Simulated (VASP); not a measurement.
Crystal: HfZrSe3.

```
CELL_PARAMETERS angstrom
4.92788 0.00000 0.00000
0.00000 4.92788 0.00000
0.00000 0.00000 4.92788
ATOMIC_POSITIONS crystal
Zr 0.00000 0.00000 0.00000
Hf 0.50000 0.50000 0.50000
Se 0.50000 0.50000 0.00000
Se 0.50000 0.00000 0.50000
Se 0.00000 0.50000 0.50000
```

The cell was built by a generator and needn't be a form met in nature.

```yaml
Program: VASP 6.6.1
Task: relaxation of cell and atoms
Functional: PBE
Potentials_or_basis: VASP PAW PBE potentials, release 64 (Zr_sv, Hf_pv, Se)
Cutoff: 520 eV
k_mesh: 3 × 3 × 3
Occupations: gaussian, width 0.15 eV
Spin: no spin polarisation
```

At the start: pressure 8.2 GPa; volume 23.93 Å³/atom.

**Question.** How do energy, volume and symmetry change on relaxing?

**Answer.** Over 3 steps the energy falls by 53.2 meV/atom and the volume is 26.24 Å³/atom (+9.6 %); space group Pm-3m (No. 221, to 0.05 Å).

The path:
```
step  energy change (eV)  largest force (eV/Å)  pressure (GPa)  volume (Å³)
   1              0.0000                0.0000            8.23       119.67
   2             -0.0712                0.0000           -5.43       142.24
   3             -0.2660                0.0000           -0.14       131.19
```

Final structure:
```cif
data_structure
_symmetry_space_group_name_H-M 'P 1'
_symmetry_Int_Tables_number 1
_cell_length_a 5.0812
_cell_length_b 5.0812
_cell_length_c 5.0812
_cell_angle_alpha 90.000
_cell_angle_beta 90.000
_cell_angle_gamma 90.000
_cell_volume 131.19
loop_
_atom_site_label
_atom_site_type_symbol
_atom_site_fract_x
_atom_site_fract_y
_atom_site_fract_z
_atom_site_occupancy
Zr1 Zr 0.00000 0.00000 0.00000 1
Hf1 Hf 0.50000 0.50000 0.50000 1
Se1 Se 0.50000 0.50000 0.00000 1
Se2 Se 0.50000 0.00000 0.50000 1
Se3 Se 0.00000 0.50000 0.50000 1
```

Caveat: the k mesh is coarse (spacing up to 0.43 Å⁻¹), so the values aren't converged.

Timing: the PBE cell relaxation behind this (5 atoms in its input) took 28 s of wall time on 2 MPI ranks of Intel Xeon Platinum 8488C (Sapphire Rapids). Launch command: `mpirun -np 2 vasp_std > vasp.out`. The host was shared, so the time is rough.

Follow-up:

There is a warning in the output of the VASP run above:

```
Your highest band is occupied at some k-points! Unless you are
performing a calculation for an insulator or semiconductor, without
unoccupied bands, you have included TOO FEW BANDS!! Please increase
the parameter NBANDS in file INCAR to ensure that the highest band
is unoccupied at all k-points. It is always recommended to include
a few unoccupied bands to accelerate the convergence of
molecular-dynamics runs (even for insulators or semiconductors),
since the presence of unoccupied bands improves wavefunction
prediction and helps to suppress 'band-crossings'.
```

With 24 bands the highest one wasn't always empty. A run without an empty band can't tell whether further states should be occupied, and if they should, its results are off.

So the calculation was run again with this line in the INCAR, and nothing else changed:

```
NBANDS = 34
```

The warning no longer appears.

|  | first run | second run |
| --- | --- | --- |
| energy per atom, σ → 0 (eV) | -6.0743 | -6.0808 |
| relaxed length of the first cell vector (Å) | 5.081 | 5.078 |

With the change the energy per atom falls by 0.0065 eV. As far as this setting goes, the second run's values are the better ones. But the second run ends far from its input cell, whose plane waves it kept, so it should be relaxed again from there. The other settings and the input cell are as before, and weren't tested.

Both runs used VASP 6.6.1, the later one in a build with local bug fixes that don't change this comparison. The second took 21 s on one core of an Intel Xeon 6975P-C, on a shared host.
